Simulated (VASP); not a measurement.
**SrTiO3: dielectric tensor with r2SCAN**

SrTiO3:

```xyz
5
Lattice="3.9069 0.0000 0.0000 0.0000 3.9069 0.0000 0.0000 0.0000 3.7896" Properties=species:S:1:pos:R:3 pbc="T T T"
Sr    0.0000    0.0000    0.0000
Ti    1.9534    1.9534    1.8948
O     1.9534    1.9534    0.0000
O     1.9534    0.0000    1.8948
O     0.0000    1.9534    1.8948
```

This cell differs from its parent crystal: uniaxial z strain -3.0%.

```json
{"Program": "VASP 6.6.1", "Task": "dielectric tensor", "Functional": "r2SCAN", "Potentials or basis": "VASP PAW PBE potentials, release 64 (Sr_sv, Ti_sv, O)", "Cutoff": "520 eV", "k mesh": "6 × 6 × 6", "Occupations": "gaussian, width 0.01 eV", "Spin": "no spin polarisation", "Dipole correction": "no", "Further INCAR settings": "ALGO = Normal; EDIFF = 1e-08"}
```

```yaml
Band_gap_on_the_k_mesh: 2.28 eV (least direct gap 2.65 eV)
Electronic_dielectric_tensor_diagonal: 5.50, 5.50, 5.63
Born_charges_mean_of_the_diagonal: Sr +2.52; Ti +7.06; O -3.27, -3.16 (equal values listed once) e
```

Levels at points of the mesh, in eV from the valence-band top:
| k point | band 16 | band 17 | band 18 | band 19 | band 20 | band 21 | band 22 | band 23 | band 24 |
| --- | --- | --- | --- | --- | --- | --- | --- | --- | --- |
| (0.00, 0.00, 0.00) | -1.31 | -1.21 | -0.39 | -0.39 | -0.36 | 2.28 | 2.34 | 2.34 | 4.68 |
| (0.50, 0.00, 0.00) | -2.37 | -2.31 | -2.11 | -0.77 | -0.76 | 2.51 | 4.22 | 4.23 | 4.88 |
| (0.50, 0.50, 0.00) | -2.84 | -1.78 | -1.78 | -1.75 | -0.18 | 4.24 | 4.24 | 4.71 | 6.13 |
| (0.00, 0.00, 0.50) | -2.69 | -2.50 | -2.13 | -0.81 | -0.81 | 2.49 | 4.54 | 4.54 | 4.70 |
| (0.50, 0.00, 0.50) | -2.96 | -1.80 | -1.60 | -1.59 | -0.10 | 4.24 | 4.55 | 4.92 | 5.79 |
| (0.50, 0.50, 0.50) | -4.00 | -3.72 | -0.07 | 0.00 | 0.00 | 4.96 | 5.14 | 5.14 | 7.62 |

Electronic dielectric tensor:
```
5.50 0.00 0.00
0.00 5.50 0.00
0.00 0.00 5.63
```

Born effective charge tensors (e):
atom 1, Sr
```
2.52 0.00 0.00
0.00 2.52 0.00
0.00 0.00 2.52
```
atom 2, Ti
```
6.89 0.00 0.00
0.00 6.89 0.00
0.00 0.00 7.42
```
atom 3, O
```
-1.94  0.00  0.00
 0.00 -1.94  0.00
 0.00  0.00 -5.92
```
atom 4, O
```
-2.02  0.00  0.00
 0.00 -5.45  0.00
 0.00  0.00 -2.01
```
atom 5, O
```
-5.45  0.00  0.00
 0.00 -2.02  0.00
 0.00  0.00 -2.01
```

Dipole moments of the cell (e·Å, modulo the quantum; the electronic one includes what the last applied field induces): ionic -46.882, -46.882, -45.476; electronic 0.000, 0.000, 0.015

Wall time 82 min on 1 thread of Oxide Virtual Turin-like Processor, on a shared host, peak memory 0.45 GiB.

Caveat: the cell differs from its parent crystal (uniaxial z strain -3.0%). A k mesh can miss the band edges.

A second look at the settings:

There is a warning in the output of the VASP run above:

```
One or more components of EFIELD_PEAD are too large for comfort. In
all probability, you are too near to the onset of Zener tunneling.
Possible SOLUTIONS:
) Choose a smaller electric field.
) Use a less dense grid of k-points.
```

The finite field is too strong for this gap and k mesh. Near the onset of Zener tunnelling the polarised state is no longer stable, and the response needn't be linear. A weaker field also needs a tight EDIFF, as the signal shrinks with it.

So the calculation was run again with this line in the INCAR, all else as before:

```
EFIELD_PEAD = 0.002 0.002 0.002
```

The warning no longer appears.

|  | first run | second run |
| --- | --- | --- |
| electronic dielectric constant, mean of the diagonal | 5.54 | 5.47 |
| largest Born charge in size, mean of the diagonal (e) | 7.06 | 6.91 |

With the change the largest Born charge falls by 0.15 e and the dielectric constant falls by 0.07 (1.3 %). The weaker field's signal is nearer the noise of the electronic convergence, so the difference is a guide to the uncertainty rather than a correction.

Both runs used VASP 6.6.1, the later one in a build with local bug fixes that don't change this comparison. The second took 22 min on one core of an Intel Xeon 6975P-C, on a shared host.

The run was launched with:

```sh
cat potpaw_PBE.64/Sr_sv/POTCAR potpaw_PBE.64/Ti_sv/POTCAR potpaw_PBE.64/O/POTCAR > POTCAR
mpirun -np 1 vasp_std > vasp.out
```
